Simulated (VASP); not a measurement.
# InAs: GW quasiparticle gap, part 3 of 6

How does the gap of InAs change from the starting functional to GW? The cell is of the zinc-blende type, one of the forms listed for this formula. The start is a cell from a database of measured crystal structures.

VASP 6.6.1, plane waves and PAW; the level of theory is named at each step.

So far, gap on the k-mesh (eV): step 4 (a start with a gap) 0.542.

The database entry behind the starting cell differs from later determinations by our own check (about 0.4 % short), so it need not match the best structure at ambient conditions.

## 6. evGW0

This step: evGW0 on HSE06; plane waves and PAW (In_d_GW, As_GW) (VASP 6.6.1).

The lowest NBANDSGW levels in G are updated for four passes while W stays fixed, so the result depends less on the starting levels.

INCAR reads:

```
SYSTEM = InAs
PREC = Accurate
ENCUT = 300
ISMEAR = 0
SIGMA = 0.01
LREAL = .FALSE.
LHFCALC = .TRUE.
AEXX = 0.25
GGA = PE
HFSCREEN = 0.2
LASPH = .TRUE.
NBANDS = 360
PRECFOCK = Fast
ALGO = EVGW0
NELMGW = 4
ENCUTGW = 200
NOMEGA = 48
NBANDSGW = 24
LWAVE = .FALSE.
LCHARG = .FALSE.
```

POSCAR reads:

```
InAs
1.0
    0.0000000000      3.0180000000      3.0180000000
    3.0180000000      0.0000000000      3.0180000000
    3.0180000000      3.0180000000      0.0000000000
In As
1 1
Direct
    0.0000000000      0.0000000000      0.0000000000
    0.2500000000      0.2500000000      0.2500000000
```

KPOINTS reads:

```
Automatic mesh
0
Gamma
6 6 6
0 0 0
```

Potentials, in the order of the species: In_d_GW and As_GW (PBE family, release 64).

The run starts from files that an earlier step left in the folder.

Run with:

```bash
> mpirun -np 8 vasp_std
```

Output:

```text
[banner, memory and clock lines left out]
running    8 mpi-ranks, on    1 nodes
 distrk:  each k-point on    8 cores,    1 groups
 distr:  one band on    1 cores,    8 groups

 POSCAR found type information on POSCAR InAs
 POSCAR found :  2 types and       2 ions
 [... a notice as in an earlier step ...]

|                                                                             |
|           W    W    AA    RRRRR   N    N  II  N    N   GGGG   !!!           |
|           W    W   A  A   R    R  NN   N  II  NN   N  G    G  !!!           |
|           W    W  A    A  R    R  N N  N  II  N N  N  G       !!!           |
|           W WW W  AAAAAA  RRRRR   N  N N  II  N  N N  G  GGG   !            |
|           WW  WW  A    A  R   R   N   NN  II  N   NN  G    G                |
|           W    W  A    A  R    R  N    N  II  N    N   GGGG   !!!           |
|                                                                             |
|     The default for ENCUTGWSOFT is different in this version of VASP.       |
|     please manually set ENCUTGWSOFT =200 in the INCAR file.                 |
|                                                                             |

 LDA part: xc-table for (Slater+PW92), standard interpolation
 found WAVECAR, reading the header
 POSCAR, INCAR and KPOINTS ok, starting setup
 FFT: planning ... GRIDC
 FFT: planning ... GRID_SOFT
 FFT: planning ... GRID
 reading WAVECAR
 the WAVECAR file was read successfully
 initial charge from wavefunction
 available memory per node:     26.41 GB, setting MAXMEM to     27039

 The Fermi energy was updated, please check that it is located mid-gap
 values below the HOMO (VB) or above the LUMO (CB) will cause erroneous energies
 E-fermi :   3.4079

 calculate exact exchange contribution
 the WAVEDER file was read successfully
|                                                                             |
|           W    W    AA    RRRRR   N    N  II  N    N   GGGG   !!!           |
|           W    W   A  A   R    R  NN   N  II  NN   N  G    G  !!!           |
|           W    W  A    A  R    R  N N  N  II  N N  N  G       !!!           |
|           W WW W  AAAAAA  RRRRR   N  N N  II  N  N N  G  GGG   !            |
|           WW  WW  A    A  R   R   N   NN  II  N   NN  G    G                |
|           W    W  A    A  R    R  N    N  II  N    N   GGGG   !!!           |
|                                                                             |
|     Automatic setting of frequency mesh for GW failed. Frequency mesh       |
|     properly not suitable for determining QP energies. Consider             |
|     increasing number of kpoints.                                           |
|                                                                             |

energies w=
    0.000    0.000    0.249    0.000    0.496    0.000    0.742    0.000
    0.984    0.000    1.223    0.000    1.458    0.000    1.689    0.000
    1.915    0.000    2.137    0.000    2.355    0.000    2.570    0.000
    2.781    0.000    2.990    0.000    3.198    0.000    3.404    0.000
    3.611    0.000    3.818    0.000    4.027    0.000    4.239    0.000
    4.455    0.000    4.676    0.000    4.904    0.000    5.141    0.000
    5.387    0.000    5.646    0.000    5.920    0.000    6.211    0.000
    6.522    0.000    6.860    0.000    7.227    0.000    7.633    0.000
    8.083    0.000    8.588    0.000    9.161    0.000    9.822    0.000
   10.595    0.000   11.511    0.000   12.620    0.000   13.991    0.000
   15.733    0.000   18.020    0.000   21.156    0.000   25.710    0.000
   32.911    0.000   45.959    0.000   76.671    0.000  234.097    0.000
 responsefunction array rank=     368
 LDA part: xc-table for (Slater+PW92), standard interpolation

 min. memory requirement per mpi rank    455.4 MB, per node   3643.0 MB

 allocating   6 responsefunctions rank=   368
 shmem allocating  48 responsefunctions rank=   368
 response function shared by NCSHMEM nodes    1
 Doing            6  frequencies on each core in blocks of           48
NQ=   1    0.0000    0.0000    0.0000,
|.........|.........|.........|.........|.........|.........|.........|.........
 performed       1641000 updates of chi_q(r,r)
 total number of BLAS operations       1508.84 Gflops
NQ=   2    0.1667    0.0000    0.0000,
|.........|.........|.........|.........|.........|.........|.........|.........
 performed       4457000 updates of chi_q(r,r)
 total number of BLAS operations       4174.91 Gflops
NQ=   3    0.3333    0.0000    0.0000,
|.........|.........|.........|.........|.........|.........|.........|.........
 performed       7273000 updates of chi_q(r,r)
 total number of BLAS operations       7078.55 Gflops
NQ=   4    0.5000    0.0000    0.0000,
|.........|.........|.........|.........|.........|.........|.........|.........
 performed       9674000 updates of chi_q(r,r)
 total number of BLAS operations       9352.01 Gflops
NQ=   5    0.1667    0.1667    0.0000,
|.........|.........|.........|.........|.........|.........|.........|.........
 performed      12490000 updates of chi_q(r,r)
 total number of BLAS operations      12127.69 Gflops
NQ=   6    0.3333    0.1667    0.0000,
|.........|.........|.........|.........|.........|.........|.........|.........
 performed      16792000 updates of chi_q(r,r)
 total number of BLAS operations      16368.06 Gflops
NQ=   7    0.5000    0.1667    0.0000,
|.........|.........|.........|.........|.........|.........|.........|.........
 performed      21094000 updates of chi_q(r,r)
 total number of BLAS operations      20705.63 Gflops
NQ=   8   -0.3333    0.1667    0.0000,
|.........|.........|.........|.........|.........|.........|.........|.........
 performed      25396000 updates of chi_q(r,r)
 total number of BLAS operations      24970.19 Gflops
NQ=   9   -0.1667    0.1667    0.0000,
|.........|.........|.........|.........|.........|.........|.........|.........
 performed      29145000 updates of chi_q(r,r)
 total number of BLAS operations      28623.57 Gflops
NQ=  10    0.3333    0.3333    0.0000,
|.........|.........|.........|.........|.........|.........|.........|.........
 performed      31961000 updates of chi_q(r,r)
 total number of BLAS operations      31274.16 Gflops
NQ=  11    0.5000    0.3333    0.0000,
|.........|.........|.........|.........|.........|.........|.........|.........
 performed      36263000 updates of chi_q(r,r)
 total number of BLAS operations      35538.73 Gflops
NQ=  12   -0.3333    0.3333    0.0000,
|.........|.........|.........|.........|.........|.........|.........|.........
 performed      40012000 updates of chi_q(r,r)
[...]
total number of BLAS operations      50918.16 Gflops
NQ=  16   -0.3333    0.5000    0.1667,
|.........|.........|.........|.........|.........|.........|.........|.........
 performed      55301000 updates of chi_q(r,r)
 total number of BLAS operations      54823.38 Gflops
 resolving degeneracies of screened two electron integrals

 calculate QP shifts <psi_nk| G(iteration)W_0 |psi_nk>: iteration 2
 allocating   6 responsefunctions rank=   368
 shmem allocating  48 responsefunctions rank=   368
 response function shared by NCSHMEM nodes    1
 Doing            6  frequencies on each core in blocks of           48
NQ=   1    0.0000    0.0000    0.0000,
|.........|.........|.........|.........|.........|.........|.........|.........
 performed       1641000 updates of chi_q(r,r)
 total number of BLAS operations       1508.84 Gflops
NQ=   2    0.1667    0.0000    0.0000,
|.........|.........|.........|.........|.........|.........|.........|.........
 performed       4457000 updates of chi_q(r,r)
 total number of BLAS operations       4174.91 Gflops
NQ=   3    0.3333    0.0000    0.0000,
|.........|.........|.........|.........|.........|.........|.........|.........
 performed       7273000 updates of chi_q(r,r)
 total number of BLAS operations       7078.55 Gflops
NQ=   4    0.5000    0.0000    0.0000,
|.........|.........|.........|.........|.........|.........|.........|.........
 performed       9674000 updates of chi_q(r,r)
 total number of BLAS operations       9352.01 Gflops
NQ=   5    0.1667    0.1667    0.0000,
|.........|.........|.........|.........|.........|.........|.........|.........
 performed      12490000 updates of chi_q(r,r)
 total number of BLAS operations      12127.69 Gflops
NQ=   6    0.3333    0.1667    0.0000,
|.........|.........|.........|.........|.........|.........|.........|.........
 performed      16792000 updates of chi_q(r,r)
 total number of BLAS operations      16368.06 Gflops
NQ=   7    0.5000    0.1667    0.0000,
|.........|.........|.........|.........|.........|.........|.........|.........
 performed      21094000 updates of chi_q(r,r)
 total number of BLAS operations      20705.63 Gflops
NQ=   8   -0.3333    0.1667    0.0000,
|.........|.........|.........|.........|.........|.........|.........|.........
 performed      25396000 updates of chi_q(r,r)
 total number of BLAS operations      24970.19 Gflops
NQ=   9   -0.1667    0.1667    0.0000,
|.........|.........|.........|.........|.........|.........|.........|.........
 performed      29145000 updates of chi_q(r,r)
 total number of BLAS operations      28623.57 Gflops
NQ=  10    0.3333    0.3333    0.0000,
|.........|.........|.........|.........|.........|.........|.........|.........
 performed      31961000 updates of chi_q(r,r)
 total number of BLAS operations      31274.16 Gflops
NQ=  11    0.5000    0.3333    0.0000,
|.........|.........|.........|.........|.........|.........|.........|.........
 performed      36263000 updates of chi_q(r,r)
 total number of BLAS operations      35538.73 Gflops
NQ=  12   -0.3333    0.3333    0.0000,
|.........|.........|.........|.........|.........|.........|.........|.........
 performed      40012000 updates of chi_q(r,r)
 total number of BLAS operations      39276.33 Gflops
NQ=  13    0.5000    0.5000    0.0000,
|.........|.........|.........|.........|.........|.........|.........|.........
 performed      42171000 updates of chi_q(r,r)
 total number of BLAS operations      41297.06 Gflops
NQ=  14    0.5000    0.3333    0.1667,
|.........|.........|.........|.........|.........|.........|.........|.........
 performed      46991000 updates of chi_q(r,r)
 total number of BLAS operations      46048.37 Gflops
NQ=  15   -0.3333    0.3333    0.1667,
|.........|.........|.........|.........|.........|.........|.........|.........
 performed      51535000 updates of chi_q(r,r)
 total number of BLAS operations      50918.16 Gflops
NQ=  16   -0.3333    0.5000    0.1667,
|.........|.........|.........|.........|.........|.........|.........|.........
 performed      55301000 updates of chi_q(r,r)
 total number of BLAS operations      54823.38 Gflops
 resolving degeneracies of screened two electron integrals

 calculate QP shifts <psi_nk| G(iteration)W_0 |psi_nk>: iteration 3
 allocating   6 responsefunctions rank=   368
 shmem allocating  48 responsefunctions rank=   368
 response function shared by NCSHMEM nodes    1
 Doing            6  frequencies on each core in blocks of           48
NQ=   1    0.0000    0.0000    0.0000,
|.........|.........|.........|.........|.........|.........|.........|.........
 performed       1641000 updates of chi_q(r,r)
 total number of BLAS operations       1508.84 Gflops
NQ=   2    0.1667    0.0000    0.0000,
|.........|.........|.........|.........|.........|.........|.........|.........
 performed       4457000 updates of chi_q(r,r)
 total number of BLAS operations       4174.91 Gflops
NQ=   3    0.3333    0.0000    0.0000,
|.........|.........|.........|.........|.........|.........|.........|.........
 performed       7273000 updates of chi_q(r,r)
 total number of BLAS operations       7078.55 Gflops
NQ=   4    0.5000    0.0000    0.0000,
|.........|.........|.........|.........|.........|.........|.........|.........
 performed       9674000 updates of chi_q(r,r)
 total number of BLAS operations       9352.01 Gflops
NQ=   5    0.1667    0.1667    0.0000,
|.........|.........|.........|.........|.........|.........|.........|.........
 performed      12490000 updates of chi_q(r,r)
 total number of BLAS operations      12127.69 Gflops
NQ=   6    0.3333    0.1667    0.0000,
|.........|.........|.........|.........|.........|.........|.........|.........
 performed      16792000 updates of chi_q(r,r)
 total number of BLAS operations      16368.06 Gflops
NQ=   7    0.5000    0.1667    0.0000,
|.........|.........|.........|.........|.........|.........|.........|.........
 performed      21094000 updates of chi_q(r,r)
 total number of BLAS operations      20705.63 Gflops
NQ=   8   -0.3333    0.1667    0.0000,
|.........|.........|.........|.........|.........|.........|.........|.........
 performed      25396000 updates of chi_q(r,r)
 total number of BLAS operations      24970.19 Gflops
NQ=   9   -0.1667    0.1667    0.0000,
|.........|.........|.........|.........|.........|.........|.........|.........
 performed      29145000 updates of chi_q(r,r)
 total number of BLAS operations      28623.57 Gflops
NQ=  10    0.3333    0.3333    0.0000,
|.........|.........|.........|.........|.........|.........|.........|.........
 performed      31961000 updates of chi_q(r,r)
 total number of BLAS operations      31274.16 Gflops
NQ=  11    0.5000    0.3333    0.0000,
|.........|.........|.........|.........|.........|.........|.........|.........
 performed      36263000 updates of chi_q(r,r)
 total number of BLAS operations      35538.73 Gflops
NQ=  12   -0.3333    0.3333    0.0000,
|.........|.........|.........|.........|.........|.........|.........|.........
 performed      40012000 updates of chi_q(r,r)
 total number of BLAS operations      39276.33 Gflops
NQ=  13    0.5000    0.5000    0.0000,
|.........|.........|.........|.........|.........|.........|.........|.........
 performed      42171000 updates of chi_q(r,r)
 total number of BLAS operations      41297.06 Gflops
NQ=  14    0.5000    0.3333    0.1667,
|.........|.........|.........|.........|.........|.........|.........|.........
 performed      46991000 updates of chi_q(r,r)
 total number of BLAS operations      46048.37 Gflops
NQ=  15   -0.3333    0.3333    0.1667,
|.........|.........|.........|.........|.........|.........|.........|.........
 performed      51535000 updates of chi_q(r,r)
 total number of BLAS operations      50918.16 Gflops
NQ=  16   -0.3333    0.5000    0.1667,
|.........|.........|.........|.........|.........|.........|.........|.........
 performed      55301000 updates of chi_q(r,r)
 total number of BLAS operations      54823.38 Gflops
 resolving degeneracies of screened two electron integrals

 calculate QP shifts <psi_nk| G(iteration)W_0 |psi_nk>: iteration 4
 entering main loop
```

Wall time 22 min (8 MPI ranks of Intel Xeon 6975P-C (Granite Rapids), shared host); peak memory 4.5 GiB; 2.9 h of CPU time.

## Rerun on a finer frequency grid

One thing was left open. The log of the run of step 6 says:

```text
 -----------------------------------------------------------------------------
|                                                                             |
|           W    W    AA    RRRRR   N    N  II  N    N   GGGG   !!!           |
|           W    W   A  A   R    R  NN   N  II  NN   N  G    G  !!!           |
|           W    W  A    A  R    R  N N  N  II  N N  N  G       !!!           |
|           W WW W  AAAAAA  RRRRR   N  N N  II  N  N N  G  GGG   !            |
|           WW  WW  A    A  R   R   N   NN  II  N   NN  G    G                |
|           W    W  A    A  R    R  N    N  II  N    N   GGGG   !!!           |
|                                                                             |
|     Automatic setting of frequency mesh for GW failed. Frequency mesh       |
|     properly not suitable for determining QP energies. Consider             |
|     increasing number of kpoints.                                           |
|                                                                             |
 -----------------------------------------------------------------------------
```

NOMEGA = 48 has to cover frequencies up to 234 eV, and near 10 eV its points are 0.77 eV apart. Its first step, 0.25 eV, is too large beside a starting gap of 0.54 eV. The warning suggests more k points, but the grid itself can be refined on the same mesh. A coarse grid also brings a wide broadening, because the default CSHIFT goes as OMEGAMAX/NOMEGA, and that shifts the quasiparticle levels.

The cure is more frequencies, with the end of the grid's dense part (OMEGAMAX) set by hand. CSHIFT is fixed as well, or the broadening would change with every grid. After a fresh ground state and empty bands, the GW step runs with these changes:

```diff
-NOMEGA = 48
+NOMEGA = 384
+MAXMEM = 1400
+OMEGAMAX = 30
+CSHIFT = 0.2
```

MAXMEM only caps each rank's memory. Started by `mpirun -np 30 vasp_std`, it gives these band edges in OUTCAR:

```text
 k-point   1 :       0.0000    0.0000    0.0000
  band No. old QP-enery  QP-energies   sigma(KS)   T+V_ion+V_H  V^pw_x(r,r')   Z            occupation Imag(sigma)
    ...
      9       2.8254       2.8218     -12.2902      15.1109     -13.1074       0.7569       2.0000       0.0207
     10       3.5360       3.5328     -10.4962      14.0281      -7.0119       0.7708       0.0000      -0.0599
```

The series that tests it:

| run | NOMEGA | OMEGAMAX (eV) | CSHIFT (eV) | spacing near 10 eV (eV) | grid warning | gap (eV) | wall time |
| --- | --- | --- | --- | --- | --- | --- | --- |
| first run | 48 | default | default | 0.77 | yes | 0.713 | 22 min |
| the same again | 48 | default | default | 0.77 | yes | 0.714 | 37 min |
| test | 192 | 30 | 0.4 | 0.20 | no | 0.746 | 33 min |
| test | 192 | 30 | 0.2 | 0.20 | no | 0.709 | 28 min |
| rerun | 384 | 30 | 0.2 | 0.15 | no | 0.711 | 40 min |
| test | 384 | 30 | 0.1 | 0.15 | no | 0.698 | 37 min |

Doubling the grid from 192 to 384 points moves the gap by 2 meV, and the warning is gone. Halving the broadening from 0.4 to 0.2 eV moves it by 38 meV, and halving it again by 13 meV. So the frequency integration is now good to about 0.03 eV. Differences are taken before rounding. The first run was on 8 MPI ranks of Intel Xeon 6975P-C (Granite Rapids), shared host. The new runs used another build of VASP 6.6.1, on 30 MPI ranks of AMD EPYC (Zen 4) in a virtual machine, shared host.

The gap goes from 0.713 to 0.711 eV. So the coarse grid happened to matter little here, which only the rerun could show. The reruns keep the bands, response cutoff and k mesh of the first, so they say nothing about convergence in those.

[end of part 3 of 6]

[Lines on the potential files, build, host, timing and source positions are cut from VASP's logs without a mark.]

[Logs are printed without paths, hosts, clocks, repeated set-up lines and the standing remarks that a program may print on its own settings, such as how far it seeks lower states.]

[Hosts, paths, dates, database ids (printed as entryN), source tags and the programs' standing remarks are cut or masked in the printed files.]

[Pressures printed for these runs are not shown converged in the cutoff: they can be off by several GPa and have the wrong sign.]

[In band tables of VASP the shares of atoms and orbitals are scaled to a sum of 1 inside the atoms' spheres.]
